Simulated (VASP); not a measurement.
# Ti in VASP: a series of runs, part 2 of 2

VASP 6.6.1. Earlier steps stand in the parts before.

## (4) Single point, PBE

Contents of INCAR:

```
SYSTEM = Ti
  ALGO = Normal
  EDIFF = 1E-6
  ENCUT = 520
  GGA = PE
  ISIF = 2
  ISMEAR = -1
  ISYM = 0
  LASPH = .TRUE.
  LCHARG = .FALSE.
  LREAL = Auto
  LWAVE = .FALSE.
  NBANDS = 149
  NELM = 60
  PREC = Accurate
  SIGMA = 0.181
```

Contents of KPOINTS:

```
Automatic mesh
0
Gamma
  1 1 1
  0.25 0.25 0.25
```

Contents of POSCAR:

```
Ti
1.0
    7.4036360000      0.0242520000     -0.1156530000
    0.0242520000      7.2584860000     -0.3764210000
   -0.1156530000     -0.3764210000      7.4221130000
Ti
22
Direct
    0.6556065173     -0.0556333817      0.2119771401
    0.6597536585      0.8277162925      0.5269272085
    0.3399000340      0.4936873221      0.7574730719
    0.6955757281      0.3296603775      0.8655238082
    0.9517680881      0.8498771434      0.3445972109
    0.0608229398      0.9005605249      0.6761977686
    0.1752291704      0.4649313699      0.2311441109
    0.9863270388      0.5102305778      0.5231639811
    0.1146217909      0.8420600698      0.9788562162
    0.4553123136      0.8698680506      0.8671601788
    0.2912140885      0.6589004618      0.4652777118
    0.8053332133      0.6392297819      0.8319072636
    0.4640347698      0.1412509695      0.6628375025
    0.7647735473      0.1561680895      0.5294316192
    0.2009630451      0.2416269838      0.3950279994
    0.0541132407      0.2461661295      0.8415411432
    0.6496513016      0.6221925156      0.1811987302
    0.3311120103      0.1619590328      0.0021930249
    0.7631252252     -0.0121263726      0.8915315760
    0.5517938564      0.3997788355      0.3653281436
    0.9382544097      0.2052742572      0.1684732472
    0.3106602250      0.8963797986      0.2676214937
```

Potentials or basis: VASP PAW PBE potentials, release 64 (Ti_sv).

Run with:

```sh
> cat potpaw_PBE.64/Ti_sv/POTCAR > POTCAR
> mpirun -np 1 vasp_std > vasp.out
```

OUTCAR:

```text
SYSTEM = Ti
   EDIFF = 1E-6
   ENCUT = 520
   GGA = PE
   ISIF = 2
   ISMEAR = -1
   ISYM = 0
   LASPH = .TRUE.
   LREAL = Auto
   NELM = 60
   PREC = Accurate

 ion  position               nearest neighbor table
   1  0.656  0.944  0.212-  17 2.33   5 2.50   2 2.57  19 2.59  22 2.63  14 2.78  21 2.88
   2  0.660  0.828  0.527-  14 2.51   1 2.57   5 2.60  13 2.81  17 2.84  19 2.92
   3  0.340  0.494  0.757-  11 2.60  13 2.75  10 2.90  16 2.91
   4  0.696  0.330  0.866-  12 2.44  19 2.56  13 2.56  16 2.73  14 2.74
   5  0.952  0.850  0.345-   1 2.50   6 2.56   2 2.60  22 2.77  14 2.86
   6  0.061  0.901  0.676-   9 2.35   5 2.56  16 2.68  19 2.80  11 2.83
   7  0.175  0.465  0.231-  15 2.13  11 2.28  21 2.58   8 2.61  18 2.90
[... 341 lines left out ...]
  external PRESSURE =      48.0882922 kB  Pullay stress =       0.0000000 kB

 VOLUME and BASIS-vectors are now :
 -----------------------------------------------------------------------------
  energy-cutoff  :      520.00
  volume of cell :      397.71
      direct lattice vectors                 reciprocal lattice vectors
     7.403636000  0.024252000 -0.115653000     0.135102507 -0.000343132  0.002087795
     0.024252000  7.258486000 -0.376421000    -0.000343132  0.138133954  0.007000276
    -0.115653000 -0.376421000  7.422113000     0.002087795  0.007000276  0.135120081

 POSITION                                       TOTAL-FORCE (eV/Angst)
 -----------------------------------------------------------------------------------
      4.85226      6.79078      1.14202        -0.832805      2.768898     -0.629615
      4.84371      5.82562      3.52304        -0.876306     -1.993624      1.213919
      2.44086      3.30654      5.39691         0.060958      0.374823      0.631349
      5.05768      2.08390      6.21948        -0.617399      0.256720      0.864833
      7.02730      6.06219      2.12765         1.301155     -0.540853     -0.997952
      0.39395      6.28365      4.67279         0.824399      0.022411     -0.894360
[... 14 lines left out ...]
      6.93199      1.44932      1.06465        -1.047502     -0.467553      0.195065
      2.29080      6.41316      1.61297         0.730681      0.503482     -0.302634
 -----------------------------------------------------------------------------------
    total drift:                               -0.048806      0.034683     -0.010694

  FREE ENERGIE OF THE ION-ELECTRON SYSTEM (eV)
  ---------------------------------------------------
  free  energy   TOTEN  =      -162.5950516200 eV

  energy  without entropy=     -158.7668152461  energy(sigma->0) =     -160.68093343
```

OSZICAR:

```text
N       E                     dE             d eps       ncg     rms          rms(c)
DAV:   1     0.411834515160E+04    0.41183E+04   -0.13203E+05   298   0.222E+03
DAV:   2     0.440371468982E+03   -0.36780E+04   -0.36341E+04   298   0.723E+02
DAV:   3    -0.672389049713E+02   -0.50761E+03   -0.49304E+03   450   0.231E+02
[... 32 lines left out ...]
DAV:  36    -0.162595045508E+03   -0.28960E-05   -0.28987E-05   164   0.754E-04    0.228E-04
DAV:  37    -0.162595047725E+03   -0.22161E-05   -0.22077E-05   164   0.724E-04    0.172E-04
DAV:  38    -0.162595049374E+03   -0.16499E-05   -0.16538E-05   164   0.505E-04    0.155E-04
DAV:  39    -0.162595050651E+03   -0.12765E-05   -0.12714E-05   164   0.428E-04    0.104E-04
DAV:  40    -0.162595051620E+03   -0.96908E-06   -0.96716E-06   164   0.313E-04
   1 F= -.16259505E+03 E0= -.16068093E+03  d E =-.382824E+01
```

stdout:

```text
POSCAR found type information on POSCAR Ti
 POSCAR found :  1 types and      22 ions
 scaLAPACK will be used
 LDA part: xc-table for (Slater+PW92), standard interpolation
 POSCAR, INCAR and KPOINTS ok, starting setup
 FFT: planning ... GRIDC
 FFT: planning ... GRID_SOFT
 FFT: planning ... GRID
 WAVECAR not read
 entering main loop
```

Run time: 2.3 min. Hardware: 1 thread of Intel Xeon 6975P-C (Granite Rapids), shared host; peak memory 0.46 GiB.

What came out:

| Quantity | Value |
| --- | --- |
| Free energy | -162.5951 eV |
| Pressure | 4.8 GPa |
| Largest force | 4.881 eV/Å |

Forces in eV/Å, atoms in the order of the input:
```
Ti  -0.833  2.769 -0.630
Ti  -0.876 -1.994  1.214
Ti   0.061  0.375  0.631
Ti  -0.617  0.257  0.865
Ti   1.301 -0.541 -0.998
Ti   0.824  0.022 -0.894
Ti   0.177  2.219 -4.344
Ti  -1.695 -0.210  0.871
Ti  -0.742 -0.757  1.326
Ti  -0.530 -2.315 -0.420
Ti   1.204  0.479  1.621
Ti  -0.043 -0.208 -0.001
Ti  -2.182 -0.551 -1.238
Ti   2.273  1.242 -0.346
Ti   0.878 -1.803  2.465
Ti  -0.595  1.285 -1.167
Ti  -0.550 -0.905 -0.949
Ti   0.925  1.254  1.777
Ti   1.014  0.605 -0.395
Ti   0.323 -1.259  0.717
Ti  -1.048 -0.468  0.195
Ti   0.731  0.503 -0.303
```

Stress tensor (GPa, compression positive):
```
 2.75  1.54  0.31
 1.54  7.12 -1.64
 0.31 -1.64  4.55
```

Caveat: the k points lie up to 0.87 Å⁻¹ apart, too coarse for converged energies, forces and pressures; the atoms stand as in a frame of molecular dynamics.

## (5) Summary

```tsv
cell	smearing	pressure (GPa)	largest force (eV/Å)
as given, atomic positions A	fermi-dirac 0.2508 eV	1.6	2.68
as given, atomic positions B	fermi-dirac 0.2508 eV	3.6	4.11
as given, atomic positions C	fermi-dirac 0.181 eV	4.8	4.88
```

Alike in all rows: task single point; level PBE; potentials or basis VASP PAW PBE potentials, release 64 (Ti_sv); no spin polarisation; k mesh 1 × 1 × 1, shifted; cutoff (eV) 520.

Caveats: all runs use coarse meshes; the atoms stand as in a frame of molecular dynamics; the highest band isn't always empty, so the run may have too few bands (at least some runs); so wide a smearing shifts energies and pressures (at least some runs).

Total energies depend on the potentials used, so only differences within one code and one set of settings carry meaning.

A closer look at the VASP input:

The output of some of the VASP runs behind these results holds a warning:

```
Your highest band is occupied at some k-points! Unless you are
performing a calculation for an insulator or semiconductor, without
unoccupied bands, you have included TOO FEW BANDS!! Please increase
the parameter NBANDS in file INCAR to ensure that the highest band
is unoccupied at all k-points. It is always recommended to include
a few unoccupied bands to accelerate the convergence of
molecular-dynamics runs (even for insulators or semiconductors),
since the presence of unoccupied bands improves wavefunction
prediction and helps to suppress 'band-crossings'.
```

With so few bands the highest one wasn't always empty. A run without an empty band can't tell whether further states should be occupied, and if they should, its results are off.

Each run in the table below was done again with the change shown and all else as before. The warning no longer appears. Rows with the same label are different runs. No other runs are compared here.

| run | change | quantity | first run | second run |
| --- | --- | --- | --- | --- |
| Ti, PBE, 1×1×1 mesh; its input isn't in this part, but step 5 uses its results | NBANDS 149 → 209 | pressure (GPa) | 1.59 | 1.67 |
| Ti, PBE, 1×1×1 mesh; its input isn't in this part, but step 5 uses its results | NBANDS 149 → 209 | pressure (GPa) | 3.59 | 3.66 |

The changes in the table are small in absolute terms, which could only be known by checking.

All runs used VASP 6.6.1, the later ones in a build with local bug fixes that don't change this comparison. The second runs took 184 s to 214 s each on one core of an Intel Xeon, on a shared host.
